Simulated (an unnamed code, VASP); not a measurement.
## SiGe3: VASP beside the unnamed code

INCAR

```
SYSTEM = SiGe3
ALGO = Normal
EDIFF = 1E-6
EDIFFG = -0.04
ENCUT = 600
GGA = PE
IBRION = 2
ISIF = 3
ISMEAR = 0
LASPH = .True.
LCHARG = .False.
LREAL = .False.
LWAVE = .False.
NELM = 80
NSW = 90
PREC = Accurate
SIGMA = 0.1
```

KPOINTS

```
k-points
0
Gamma
  6 6 2
  0 0 0
```

File POSCAR:

```
SiGe3
1.0
    2.9870182400      0.0000000000      0.0000000000
   -1.4935091200      2.5868336800      0.0000000000
    0.0000000000      0.0000000000      9.4538518400
Si Ge
1 3
Direct
    0.6666666700      0.3333333300      0.5000000000
    0.3333333300      0.6666666700      0.7500000000
    0.3333333300      0.6666666700      0.2500000000
    0.6666666700      0.3333333300      0.0000000000
```

Input for the unnamed code:

```yaml
crystal:
  lattice:
    - [2.98701824, 0.0, 0.0]
    - [-1.49350912, 2.58683368, 0.0]
    - [0.0, 0.0, 9.45385184]
  atoms:
    - { symbol: Si, position: [0.66666667, 0.33333333, 0.5] }
    - { symbol: Ge, position: [0.33333333, 0.66666667, 0.75] }
    - { symbol: Ge, position: [0.33333333, 0.66666667, 0.25] }
    - { symbol: Ge, position: [0.66666667, 0.33333333, 0.0] }
basis:
  ecutwfc: 420
kpoints:
  mp_grid: { grid: [6, 6, 2] }
hamiltonian:
  xc: pbe
scf:
  occupations: { method: gaussian, width: 0.1 }
  lower_state_search: "off"
output:
  forces: true
  stress: true
  eigenvalues: true
relax:
  adjacent_minimum: "off"
  f_tol: 0.04
  max_steps: 70
  cell: { stress_tol: 0.4 }
```

Alike in both runs: task relaxation of cell and atoms; functional PBE; k mesh 6 × 6 × 2; occupations gaussian, width 0.1 eV; no spin polarisation.

|  | VASP | unnamed code |
| --- | --- | --- |
| version | VASP 6.6.1 | unnamed code |
| potentials or method | VASP PAW PBE potentials, release 64 (Si, Ge_d), cutoff 600 eV | scalar-relativistic, plane waves, PAW |
| valence electrons in the cell | 46 | 46 |

VASP gave:

* gap on the k mesh at the Fermi level, each at its own relaxed structure (eV): none
* relaxed volume (Å³/atom): 18.06
* relaxed cell length with the largest relative difference (Å): 2.946

Task: What did the unnamed code give for the same quantities?

Result: gap on the k mesh at the Fermi level, each at its own relaxed structure (eV): none; relaxed volume (Å³/atom): 18.08; relaxed cell length with the largest relative difference (Å): 2.948.

A gap of «none» marks a metal or a gap that the smearing closes.

The k mesh is coarse, so the values compare programs but aren't converged. Noted on VASP's run: too few bands were computed for a metal, which may touch its energy and stress.

Time and hardware:

|  | VASP | unnamed code |
| --- | --- | --- |
| wall time | not given | 30 s |
| run on | 1 core | 1 thread |
| processor | AMD EPYC 9R45 (Zen 5) | Intel Xeon at 2.5 GHz (Skylake/Cascade Lake) |
| launch command | `mpirun -np 1 vasp_std > vasp.out` | `dft run input.yaml --threads 1 --pin off --max-ram 2560MiB --backend cpu --events-out ev --progress --plain --runs-dir out` |

Each time is that of a single run on a shared host, so it is rough. The unnamed code's time covers its whole relaxation, of 6 steps. The unnamed code was a development build.

Checking the settings:

There is a warning in the output of the VASP run above:

```
Your highest band is occupied at some k-points! Unless you are
performing a calculation for an insulator or semiconductor, without
unoccupied bands, you have included TOO FEW BANDS!! Please increase
the parameter NBANDS in file INCAR to ensure that the highest band
is unoccupied at all k-points. It is always recommended to include
a few unoccupied bands to accelerate the convergence of
molecular-dynamics runs (even for insulators or semiconductors),
since the presence of unoccupied bands improves wavefunction
prediction and helps to suppress 'band-crossings'.
```

With 27 bands the highest one wasn't always empty. A run without an empty band can't tell whether further states should be occupied, and if they should, its results are off.

The run was repeated with this line in the INCAR, and nothing else changed:

```
NBANDS = 38
```

The warning no longer appears.

|  | first run | second run |
| --- | --- | --- |
| relaxed volume per atom (Å³) | 18.06 | 18.13 |
| relaxed length of the first cell vector (Å) | 2.946 | 2.954 |

Here the values hardly move, which could only be known by checking.

Both runs used VASP 6.6.1, the later one in a build with local bug fixes.
